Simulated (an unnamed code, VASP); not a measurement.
## Cross-check of MoS2 between VASP and the unnamed code

One calculation is typed for both programs; each brings its own data sets. How far apart do they land? The cell is taken from a series of runs on this material, whose earlier steps may have relaxed, scaled, displaced or heated it; both programs get it as it stands.

Program: the unnamed code. Level of theory: plane waves, with VASP 6.6.1 beside it; PBE. Results are calculated unless marked as measured.

## 1. Starting point

The cell holds 3 atoms: 1 Mo and 2 S. Its edges and angles: a = 3.057 Å, b = 3.057 Å, c = 29.500 Å, α = 90.0°, β = 90.0°, γ = 120.0°. Vacuum lies along c.

Structure file:

```xyz
3
Lattice="3.0572 0.0000 0.0000 -1.5286 2.6476 0.0000 0.0000 0.0000 29.5000" Properties=species:S:1:pos:R:3
Mo    0.0000    1.7650   14.7500
S     1.5286    0.8825   16.3576
S     1.5286    0.8825   13.1424
```

## 2. VASP: G0W0 gap, PBE

Quasiparticle shifts depend on high empty states and on the cores, so they are the hardest test of two PAW sets.

Lines of VASP's logs that name or quote its potential files are left out.

The run reads the wave functions of an earlier VASP run, which isn't shown here.

File INCAR:

```
SYSTEM = MoS2
PREC = Accurate
ENCUT = 370
ISMEAR = 0
SIGMA = 0.01
LREAL = .FALSE.
GGA = PE
NBANDS = 360
LASPH = .TRUE.
ALGO = EVGW0
NELMGW = 1
ENCUTGW = 70
NOMEGA = 64
PRECFOCK = Fast
NBANDSGW = 24
LWAVE = .FALSE.
LCHARG = .FALSE.
```

File POSCAR:

```
MoS2
1.0
    3.0571554006      0.0000000000      0.0000000000
   -1.5285777003      2.6475742402      0.0000000000
    0.0000000000      0.0000000000     29.5000000000
Mo S
1 2
Direct
    0.3333333333      0.6666666667      0.5000000000
    0.6666666667      0.3333333333      0.5544938780
    0.6666666667      0.3333333333      0.4455061220
```

File KPOINTS:

```
Automatic mesh
0
Gamma
6 6 1
0 0 0
```

Potentials, in the order of the species: Mo_sv_GW and S_GW (PBE family, release 64).

Started as:

```console
$ mpirun -np 8 vasp_std
```

Numbers of over 12 decimals in the logs are rounded to 6 here.

What it wrote:

```text
[banner, memory and clock lines left out]
running    8 mpi-ranks, on    1 nodes
 distrk:  each k-point on    8 cores,    1 groups
 distr:  one band on    1 cores,    8 groups

 POSCAR found type information on POSCAR MoS
 POSCAR found :  2 types and       3 ions
|                                                                             |
|           W    W    AA    RRRRR   N    N  II  N    N   GGGG   !!!           |
|           W    W   A  A   R    R  NN   N  II  NN   N  G    G  !!!           |
|           W    W  A    A  R    R  N N  N  II  N N  N  G       !!!           |
|           W WW W  AAAAAA  RRRRR   N  N N  II  N  N N  G  GGG   !            |
|           WW  WW  A    A  R   R   N   NN  II  N   NN  G    G                |
|           W    W  A    A  R    R  N    N  II  N    N   GGGG   !!!           |
|                                                                             |
|     For optimal performance we recommend to set                             |
|       NCORE = 2 up to number-of-cores-per-socket                            |
|     NCORE specifies how many cores store one orbital (NPAR=cpu/NCORE).      |
|     This setting can greatly improve the performance of VASP for DFT.       |
|     The default, NCORE=1 might be grossly inefficient on modern             |
|     multi-core architectures or massively parallel machines. Do your [...]  |
|     Unfortunately you need to use the default for GW and RPA                |
|     calculations (for HF NCORE is supported but not extensively tested      |
|     yet).                                                                   |
|                                                                             |

|                                                                             |
|           W    W    AA    RRRRR   N    N  II  N    N   GGGG   !!!           |
|           W    W   A  A   R    R  NN   N  II  NN   N  G    G  !!!           |
|           W    W  A    A  R    R  N N  N  II  N N  N  G       !!!           |
|           W WW W  AAAAAA  RRRRR   N  N N  II  N  N N  G  GGG   !            |
|           WW  WW  A    A  R   R   N   NN  II  N   NN  G    G                |
|           W    W  A    A  R    R  N    N  II  N    N   GGGG   !!!           |
|                                                                             |
|     The default for ENCUTGWSOFT is different in this version of VASP.       |
|     please manually set ENCUTGWSOFT =70 in the INCAR file.                  |
|                                                                             |

 LDA part: xc-table for (Slater+PW92), standard interpolation
 found WAVECAR, reading the header
 POSCAR, INCAR and KPOINTS ok, starting setup
 FFT: planning ... GRIDC
 FFT: planning ... GRID_SOFT
 FFT: planning ... GRID
 reading WAVECAR
 the WAVECAR file was read successfully
 initial charge from wavefunction

 The Fermi energy was updated, please check that it is located mid-gap
 values below the HOMO (VB) or above the LUMO (CB) will cause erroneous energies
 E-fermi :  -2.0891

 calculate exact exchange contribution
 the WAVEDER file was read successfully
energies w=
    0.000    0.000    0.719    0.000    1.437    0.000    2.151    0.000
    2.861    0.000    3.565    0.000    4.263    0.000    4.953    0.000
    5.634    0.000    6.307    0.000    6.971    0.000    7.626    0.000
    8.272    0.000    8.910    0.000    9.540    0.000   10.162    0.000
   10.778    0.000   11.388    0.000   11.993    0.000   12.594    0.000
   13.192    0.000   13.789    0.000   14.385    0.000   14.981    0.000
   15.580    0.000   16.182    0.000   16.790    0.000   17.403    0.000
   18.025    0.000   18.657    0.000   19.301    0.000   19.960    0.000
   20.634    0.000   21.327    0.000   22.043    0.000   22.782    0.000
   23.550    0.000   24.350    0.000   25.187    0.000   26.064    0.000
   26.989    0.000   27.966    0.000   29.005    0.000   30.113    0.000
   31.301    0.000   32.581    0.000   33.967    0.000   35.476    0.000
   37.130    0.000   38.952    0.000   40.976    0.000   43.238    0.000
   45.790    0.000   48.693    0.000   52.030    0.000   55.908    0.000
   60.476    0.000   65.935    0.000   72.576    0.000   80.829    0.000
   91.353    0.000  105.225    0.000  124.320    0.000  152.228    0.000
 responsefunction array rank=     336
 LDA part: xc-table for (Slater+PW92), standard interpolation

 allocating   8 responsefunctions rank=   336
 shmem allocating  64 responsefunctions rank=   336
 response function shared by NCSHMEM nodes    1
 Doing            8  frequencies on each core in blocks of           64
NQ=   1    0.0000    0.0000    0.0000,
|.........|.........|.........|.........|.........|.........|.........|.........
 performed        445000 updates of chi_q(r,r)
 total number of BLAS operations        331.73 Gflops
NQ=   2    0.1667    0.0000    0.0000,
|.........|.........|.........|.........|.........|.........|.........|.........
 performed       1236000 updates of chi_q(r,r)
 total number of BLAS operations        912.95 Gflops
NQ=   3    0.3333    0.0000    0.0000,
|.........|.........|.........|.........|.........|.........|.........|.........
 performed       2027000 updates of chi_q(r,r)
 total number of BLAS operations       1537.15 Gflops
NQ=   4    0.5000    0.0000    0.0000,
|.........|.........|.........|.........|.........|.........|.........|.........
 performed       2662000 updates of chi_q(r,r)
 total number of BLAS operations       2038.67 Gflops
NQ=   5    0.1667    0.1667    0.0000,
|.........|.........|.........|.........|.........|.........|.........|.........
 performed       3505000 updates of chi_q(r,r)
 total number of BLAS operations       2720.81 Gflops
NQ=   6    0.3333    0.1667    0.0000,
|.........|.........|.........|.........|.........|.........|.........|.........
 performed       4451000 updates of chi_q(r,r)
 total number of BLAS operations       3545.72 Gflops
NQ=   7    0.3333    0.3333    0.0000,
|.........|.........|.........|.........|.........|.........|.........|.........
 performed       4983000 updates of chi_q(r,r)
 total number of BLAS operations       4026.34 Gflops
 resolving degeneracies of screened two electron integrals

 calculate QP shifts <psi_nk| G(iteration)W_0 |psi_nk>: iteration 1
 entering main loop
```

Hardware: 8 MPI ranks of Intel Xeon 6975P-C (Granite Rapids), shared host.

From OUTCAR (step 2):

```text
ion  position               nearest neighbor table
   1  0.333  0.667  0.500-   2 2.39   3 2.39   2 2.39   3 2.39   2 2.39   3 2.39
   2  0.667  0.333  0.554-   1 2.39   1 2.39   1 2.39
   3  0.667  0.333  0.446-   1 2.39   1 2.39   1 2.39

  LATTYP: Found a hexagonal cell.
 ALAT       =     3.0571554006
 C/A-ratio  =     9.6494931184

 Subroutine GETGRP returns: Found 12 space group operations
 (whereof 12 operations were pure point group operations)

The static configuration has the point symmetry D_3h.

 Found      7 irreducible k-points:

   k-points           NKPTS =      7   k-points in BZ     NKDIM =     36   number of bands    NBANDS=    360

   dimension x,y,z NGX =    20 NGY =   20 NGZ =  192
   dimension x,y,z NGXF=    40 NGYF=   40 NGZF=  384

   ENCUT  =  370.0 eV  27.19 Ry    5.21 a.u.   4.79  4.79 46.27*2*pi/ulx,y,z

   NELECT =      26.0000    total number of electrons

  energy-cutoff  :      370.00
  volume of cell :      238.77
      direct lattice vectors                 reciprocal lattice vectors
     3.057155401  0.000000000  0.000000000     0.327101462  0.188852117  0.000000000
    -1.528577700  2.647574240  0.000000000     0.000000000  0.377704234  0.000000000
     0.000000000  0.000000000 29.500000000     0.000000000  0.000000000  0.033898305

 k-points in reciprocal lattice and weights: Automatic mesh
   0.00000000  0.00000000  0.00000000       0.028
   0.16666667  0.00000000  0.00000000       0.167
   0.33333333  0.00000000  0.00000000       0.167
   0.50000000  0.00000000  0.00000000       0.083
   0.16666667  0.16666667  0.00000000       0.167
   0.33333333  0.16666667  0.00000000       0.333
   0.33333333  0.33333333  0.00000000       0.056

 E-fermi :  -2.0891

 QP shifts <psi_nk| G(iteration)W_0 |psi_nk>: iteration 1
 for sc-GW calculations column KS-energies equals QP-energies in previous step
 and V_xc(KS)=  KS-energies - (<T + V_ion + V_H > + <T+V_H+V_ion>^1  + <V_x>^1)
 k-point   1 :       0.0000    0.0000    0.0000
  band No.  KS-energies  QP-energies   sigma(KS)   V_xc(KS)     V^pw_x(r,r')   Z            occupation Imag(sigma)
    ...
     10      -5.2160      -5.9153     -13.3936     -12.4762     -15.7529       0.7622       2.0000       0.2564
     11      -4.1326      -4.3084     -16.5294     -16.3000     -17.7364       0.7661       2.0000       0.1385
     12      -4.1326      -4.3084     -16.5294     -16.3000     -17.7364       0.7661       2.0000       0.1385
     13      -3.4833      -3.7440     -15.3583     -15.0174     -16.2609       0.7649       2.0000       0.1283
     14       0.1144       1.2276     -14.2112     -15.6690     -10.8595       0.7637       0.0000      -0.2030
     15       0.1144       1.2276     -14.2112     -15.6690     -10.8595       0.7637       0.0000      -0.2030
     16       0.2511       1.3270     -14.1454     -15.5647     -10.8435       0.7580       0.0000      -0.2382
     17       0.2511       1.3270     -14.1454     -15.5647     -10.8435       0.7580       0.0000      -0.2382
    ...

 k-point   2 :       0.1667    0.0000    0.0000
  band No.  KS-energies  QP-energies   sigma(KS)   V_xc(KS)     V^pw_x(r,r')   Z            occupation Imag(sigma)
    ...
     10      -4.8482      -5.1123     -16.1434     -15.7945     -18.0178       0.7569       2.0000       0.2149
     11      -4.7669      -5.0106     -16.2086     -15.8892     -17.7838       0.7627       2.0000       0.1767
     12      -4.1255      -4.6331     -14.3351     -13.6750     -16.1346       0.7691       2.0000       0.1723
     13      -3.6049      -3.8335     -15.7759     -15.4763     -16.7793       0.7630       2.0000       0.1350
     14      -0.7504       0.2410     -13.5468     -14.8378     -10.4684       0.7679       0.0000      -0.1815
     15      -0.1748       0.8953     -14.3437     -15.7528     -11.1767       0.7594       0.0000      -0.2065
     16      -0.1452       1.0036     -14.4039     -15.8905     -10.8867       0.7728       0.0000      -0.1975
     17       0.7112       1.8932     -14.6515     -16.2129     -10.9511       0.7570       0.0000      -0.2504
    ...

 k-point   3 :       0.3333    0.0000    0.0000
  band No.  KS-energies  QP-energies   sigma(KS)   V_xc(KS)     V^pw_x(r,r')   Z            occupation Imag(sigma)
    ...
     10      -5.6658      -5.9810     -15.9107     -15.4921     -18.0444       0.7529       2.0000       0.2420
     11      -4.9071      -5.4699     -14.2198     -13.4761     -16.4623       0.7567       2.0000       0.2325
     12      -4.1388      -4.4327     -15.4776     -15.0930     -16.7033       0.7642       2.0000       0.1628
     13      -3.9377      -4.2801     -15.4387     -14.9919     -17.0720       0.7663       2.0000       0.1634
     14      -0.6967       0.3642     -14.4366     -15.8229     -11.0731       0.7652       0.0000      -0.1970
     15      -0.4806       0.6916     -15.6919     -17.2380     -12.3256       0.7582       0.0000      -0.2007
     16       0.5902       1.7100     -14.0050     -15.4543     -10.1725       0.7726       0.0000      -0.2328
     17       1.3472       2.5909     -14.9192     -16.5658     -10.8656       0.7553       0.0000      -0.3109
    ...

 k-point   4 :       0.5000    0.0000    0.0000
  band No.  KS-energies  QP-energies   sigma(KS)   V_xc(KS)     V^pw_x(r,r')   Z            occupation Imag(sigma)
    ...
     10      -6.0208      -6.3598     -15.8204     -15.3696     -18.1882       0.7519       2.0000       0.2724
     11      -5.2179      -5.7417     -14.6055     -13.9066     -17.0020       0.7496       2.0000       0.2599
     12      -3.7018      -4.0985     -14.9411     -14.4276     -16.1448       0.7726       2.0000       0.1402
     13      -3.5960      -4.0046     -14.7544     -14.2238     -16.3537       0.7700       2.0000       0.1500
     14      -0.2272       1.0551     -17.0686     -18.7801     -13.3229       0.7492       0.0000      -0.2310
     15       0.0893       1.2548     -15.6189     -17.1624     -11.7415       0.7552       0.0000      -0.2594
     16       0.9611       2.0270     -13.3128     -14.6833      -9.3438       0.7778       0.0000      -0.2436
     17       1.4977       2.7489     -14.8912     -16.5493     -10.7719       0.7546       0.0000      -0.3259
    ...

[... 3 further parts left out ...]
```

This run has no spin polarisation, so a moment on Mo, if there is one, isn't seen.

## A fault in the set-up: too few frequencies

VASP gave no warning about it, but the frequency grid of VASP's run of step 2 is coarse. With NOMEGA = 64 and the range left to VASP, the grid reaches 152 eV, and near 10 eV its points lie 0.62 eV apart. A coarse grid also brings a wide broadening, because the default CSHIFT goes as OMEGAMAX/NOMEGA, and that shifts the quasiparticle levels.

The cure is more frequencies, with the end of the grid's dense part (OMEGAMAX) set by hand. CSHIFT is fixed as well, or the broadening would change with every grid. After a fresh ground state and empty bands, the GW step runs with these changes:

```diff
-NOMEGA = 64
+NOMEGA = 384
+MAXMEM = 1400
+OMEGAMAX = 30
+CSHIFT = 0.2
```

MAXMEM only caps each rank's memory. Started by `mpirun -np 8 vasp_std`, it gives these band edges in OUTCAR:

```text
 k-point   7 :       0.3333    0.3333    0.0000
  band No.  KS-energies  QP-energies   sigma(KS)   V_xc(KS)     V^pw_x(r,r')   Z            occupation Imag(sigma)
    ...
     13      -2.9467      -3.0248     -16.2235     -16.1209     -16.7492       0.7614       2.0000       0.0080
    ...
 k-point   5 :       0.1667    0.1667    0.0000
  band No.  KS-energies  QP-energies   sigma(KS)   V_xc(KS)     V^pw_x(r,r')   Z            occupation Imag(sigma)
    ...
     14      -1.2315      -0.3456     -13.8200     -14.9785     -10.7615       0.7648       0.0000      -0.0398
```

All runs of the test:

| run | NOMEGA | OMEGAMAX (eV) | CSHIFT (eV) | spacing near 10 eV (eV) | gap (eV) |
| --- | --- | --- | --- | --- | --- |
| first run | 64 | default | default | 0.62 | 2.824 |
| the same again | 64 | default | default | 0.62 | 2.824 |
| test | 192 | 30 | 0.4 | 0.29 | 2.700 |
| test | 192 | 30 | 0.2 | 0.29 | 2.677 |
| rerun | 384 | 30 | 0.2 | 0.14 | 2.679 |

Doubling the grid from 192 to 384 points moves the gap by 2 meV. Halving the broadening from 0.4 to 0.2 eV moves it by 23 meV. So the frequency integration is now good to about 0.02 eV. The first run was on 8 MPI ranks of Intel Xeon 6975P-C (Granite Rapids), shared host. The new runs used another build of VASP 6.6.1, on 8 MPI ranks of AMD EPYC (Zen 3) in a virtual machine, shared host.

The quasiparticle gap on this mesh is 2.68 eV, not 2.82 eV: the first grid put it 0.14 eV (5 %) too high. The smallest direct gap goes from 3.47 to 3.32 eV. Any other number that rests on VASP's first quasiparticle levels is still that of the coarse grid. The reruns keep the bands, response cutoff and k mesh of the first, so they say nothing about convergence in those.

(Continued in part 2 of 2.)

[Lines on the potential files, build, host, timing and source positions are cut from VASP's logs without a mark.]

[Logs are printed without paths, hosts, clocks, repeated set-up lines and the standing remarks that a program may print on its own settings, such as how far it seeks lower states.]

[Hosts, paths, dates, database ids (printed as entryN), source tags and the programs' standing remarks are cut or masked in the printed files.]

[VASP runs that did not converge can be left out without a line of their own.]
